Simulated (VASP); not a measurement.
The system is MgO.

```
CELL_PARAMETERS angstrom
0.06672 2.13515 2.13515
2.13515 0.06672 2.13515
2.20187 2.20187 0.00000
ATOMIC_POSITIONS crystal
Mg 0.00000 0.00000 0.00000
O 0.50000 0.50000 0.50000
```

This cell differs from its parent crystal: strain +0.0625 x Voigt [0, 0, 0, 0, 0, 1].

Base run:

- Program: VASP 6.6.1
- Functional: LDA
- Potentials or basis: VASP PAW LDA potentials, release 64 (Mg_sv, O)
- Cutoff: 600 eV
- k mesh: 10 × 10 × 10
- Occupations: gaussian, width 0.05 eV
- Spin: no spin polarisation

Its results: band gap on the k mesh 4.01 eV, direct; pressure -11.3 GPa.

**Question.** The run is repeated on the same cell with these changes: potentials or basis from VASP PAW LDA potentials, release 64 (Mg_sv, O) to VASP PAW LDA potentials, release 64 (Mg, O); cutoff from 600 eV to 520 eV; further incar settings from ALGO = Normal; EDIFF = 1e-06; NBANDS = 15 to ALGO = Normal; EDIFF = 1e-07; NBANDS = 11; valence electrons from 16 to 8. What comes out?

**Answer.** Band gap on the k mesh 3.99 eV, direct; pressure -13.1 GPa.

Caveats: the cutoff is under 1.25 times the usual one of these potentials, so pressure, stress and relaxed cells hold a basis-set (Pulay) error (some runs).


Follow-up:

A setting needs another look in one of the VASP runs behind these results (MgO, LDA, 10×10×10 mesh, Mg_sv). ENCUT = 600 eV leaves little margin over the default cutoff (ENMAX) of the Mg_sv potential. An incomplete basis shows most in the stress, where it acts as a false pressure (Pulay stress), and so also in a relaxed cell. The usual choice for stresses is about 1.3 times the largest ENMAX.

The run was repeated with this line in the INCAR, and nothing else changed:

```
ENCUT = 650
```

|  | first run | second run |
| --- | --- | --- |
| pressure (GPa) | -11.28 | -11.63 |
| gap on the k mesh (eV) | 4.01 | 4.01 |

With the change the pressure falls by 0.35 GPa. As far as this setting goes, the second run's values are the better ones. The other settings and the input cell are as before, and weren't tested.

Both runs used VASP 6.6.1, the later one in a build with local bug fixes that don't change this comparison. The second took 29 s on one core of an Intel Xeon 6975P-C, on a shared host.

The runs were launched with `mpirun -np 1 vasp_std > vasp.out`.
